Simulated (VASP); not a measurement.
SiB:

```xyz
8
Lattice="5.2572 -0.0065 -0.0158 -0.0037 2.9816 -0.0087 -0.0171 -0.0166 5.7535" Properties=species:S:1:pos:R:3 pbc="T T T"
Si    4.2792    2.2506    0.4441
Si    0.9118    0.7699    5.2098
Si    3.5808    0.7555    3.3395
Si    1.7724    2.2517    2.2641
B     4.8694    2.1978    2.5884
B     0.3224    0.6364    3.1647
B     2.1700    2.3037    0.3257
B     3.0837    0.7350    5.5164
```

The cell was built by a generator and needn't be a form met in nature.

```yaml
Program: VASP 6.6.1
Task: relaxation of cell and atoms
Functional: PBE
Potentials_or_basis: VASP PAW PBE potentials, release 64 (Si, B)
Cutoff: 520 eV
k_mesh: 4 × 8 × 4
Occupations: gaussian, width 0.15 eV
Spin: no spin polarisation
```

At the start: pressure 0.2 GPa; volume 11.27 Å³/atom.

Q: How do energy, volume and symmetry change on relaxing?

A: Over 16 steps the energy falls by 78.3 meV/atom and the volume is 11.13 Å³/atom (-1.2 %); space group P2_1/c (No. 14, to 0.05 Å).

The path:
| step | energy change (eV) | largest force (eV/Å) | pressure (GPa) | volume (Å³) |
| --- | --- | --- | --- | --- |
| 1 | 0.0000 | 2.1008 | 0.19 | 90.18 |
| 2 | -0.5021 | 0.7510 | -2.71 | 90.32 |
| 3 | -0.5072 | 0.6153 | -2.69 | 90.31 |
| 4 | -0.5609 | 0.3238 | 1.44 | 87.92 |
| 5 | -0.5620 | 0.3375 | 0.90 | 88.21 |
| 6 | -0.5817 | 0.2022 | 0.30 | 88.55 |
| 7 | -0.5877 | 0.4128 | -0.29 | 88.93 |
| 8 | -0.6001 | 0.3066 | -0.38 | 89.02 |
| 9 | -0.6076 | 0.2630 | -0.46 | 89.13 |
| 10 | -0.6165 | 0.1505 | 0.02 | 88.88 |
| 11 | -0.6198 | 0.1321 | 0.49 | 88.63 |
| 12 | -0.6230 | 0.0824 | 0.14 | 88.87 |
| 13 | -0.6242 | 0.0889 | -0.28 | 89.14 |
| 14 | -0.6257 | 0.0613 | -0.07 | 89.05 |
| 15 | -0.6261 | 0.0754 | 0.14 | 88.98 |
| 16 | -0.6267 | 0.0298 | 0.01 | 89.06 |

Final structure:
```
Si B
1.0
     5.26645    0.19139   -0.00411
     0.10651    2.97626   -0.00244
    -0.00637   -0.00609    5.68961
Si B
4 4
Direct
  0.82932 0.74311 0.09436
  0.17275 0.26529 0.90256
  0.67169 0.25897 0.59432
  0.33083 0.74475 0.40301
  0.93167 0.75671 0.44261
  0.07048 0.24660 0.55452
  0.42996 0.75922 0.05447
  0.57160 0.24758 0.94318
```

The PBE cell relaxation behind this (8 atoms in its input) took 3.4 min of wall time on one MPI rank of Intel Xeon Platinum 8488C (Sapphire Rapids). The command was `mpirun -np 1 vasp_std > vasp.out`. The host was shared with other jobs, which can slow a run.

A closer look at the VASP input:

There is a warning in the output of the VASP run above:

```
You have a (more or less) 'small supercell' and for smaller cells
it is recommended to use the reciprocal-space projection scheme!
The real-space optimization is not efficient for small cells and it
is also less accurate ...
Therefore, set LREAL=.FALSE. in the INCAR file.
```

LREAL = Auto evaluates the projectors on a real-space grid. That approximation is meant to save time in large cells, and LREAL = .FALSE. avoids its error.

The run was repeated with this line in the INCAR, all else as before:

```
LREAL = .FALSE.
```

The warning no longer appears.

|  | first run | second run |
| --- | --- | --- |
| relaxed volume per atom (Å³) | 11.13 | 11.13 |

Here the values hardly move, which could only be known by checking.

Both runs used VASP 6.6.1, the later one in a build with local bug fixes. The second took 171 s on one core of an Intel Xeon 6975P-C, on a shared host.
